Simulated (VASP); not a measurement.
**ZrS2: G0W0 quasiparticle levels with PBE**

ZrS2:

```xyz
3
Lattice="3.6744 0.0000 0.0000 -1.8372 3.1821 0.0000 0.0000 0.0000 5.8569" Properties=species:S:1:pos:R:3 pbc="T T T"
Zr    0.0000    0.0000    0.0000
S     0.0000    2.1214    1.4421
S     1.8372    1.0607    4.4147
```

* Program: VASP 6.6.1
* Task: G0W0 quasiparticle levels
* Functional: PBE
* Potentials or basis: VASP PAW PBE potentials, release 64 (Zr_sv_GW, S_GW)
* Cutoff: 500 eV
* k mesh: 6 × 6 × 2
* Occupations: gaussian, width 0.01 eV
* Spin: no spin polarisation
* Dipole correction: no
* GW scheme: G0W0
* GW iterations: 1
* Cutoff of the response function: 60
* Frequency points: 48
* Empty bands: 39
* Further INCAR settings: ALGO = EVGW0; EDIFF = 1e-08; NBANDS = 51

- Quasiparticle gap: 1.89 eV
- Least direct quasiparticle gap: 2.72 eV
- Band gap of the starting levels on the mesh: 0.88 eV
- Least direct gap of the starting levels on the mesh: 1.49 eV

It took 14 min on 1 thread of Intel Xeon 8259CL (shared host), peak memory 1.2 GiB.

Caveat: the k points lie up to 0.54 Å⁻¹ apart; screening cutoff and mesh are small and nothing is extrapolated, so the quasiparticle values aren't converged.

Checking the settings:

There is a warning in the output of the VASP run above:

```
Automatic setting of frequency mesh for GW failed. Frequency mesh
properly not suitable for determining QP energies. Consider
increasing number of kpoints.
```

The frequency grid, with NOMEGA = 48 and OMEGAMAX left to VASP, is too coarse for a Kohn–Sham gap of 0.88 eV. By default VASP stretches the grid to reach the deepest valence level, and Zr_sv_GW holds deep semicore states, so few points are left for the transitions near the gap. The warning speaks of k-points, but it appears when OMEGAMAX/NOMEGA is more than about half the Kohn–Sham gap, and a denser frequency grid ends it on the same k mesh.

So the calculation was run again with these lines in the INCAR, all else as before:

```
NOMEGA = 96
OMEGAMAX = 30
```

The warning no longer appears. A third run, with NOMEGA = 192, tests whether that is enough.

|  | first run | second run | third run |
| --- | --- | --- | --- |
| quasiparticle gap (eV) | 1.89 | 1.75 | 1.72 |
| least direct quasiparticle gap (eV) | 2.72 | 2.56 | 2.53 |

The coarse grid made the gap 0.14 eV wider than the second run's. Refining further moves it by only 0.03 eV, so about 1.72 eV is the value to keep from these settings. The k mesh, the bands and the response cutoff are unchanged, so this says nothing about their convergence.

All runs used VASP 6.6.1, the later ones in a build with local bug fixes that don't change this comparison. The second took 5.7 min on one core of an Intel Xeon 6975P-C, on a shared host.

Launch command:

```sh
cat potpaw_PBE.64/Zr_sv_GW/POTCAR potpaw_PBE.64/S_GW/POTCAR > POTCAR
cp INCAR.step1 INCAR
mpirun -np 1 vasp_std > vasp.out
cp INCAR.step2 INCAR
mpirun -np 1 vasp_std > vasp.out
cp INCAR.step3 INCAR
mpirun -np 1 vasp_std > vasp.out
```
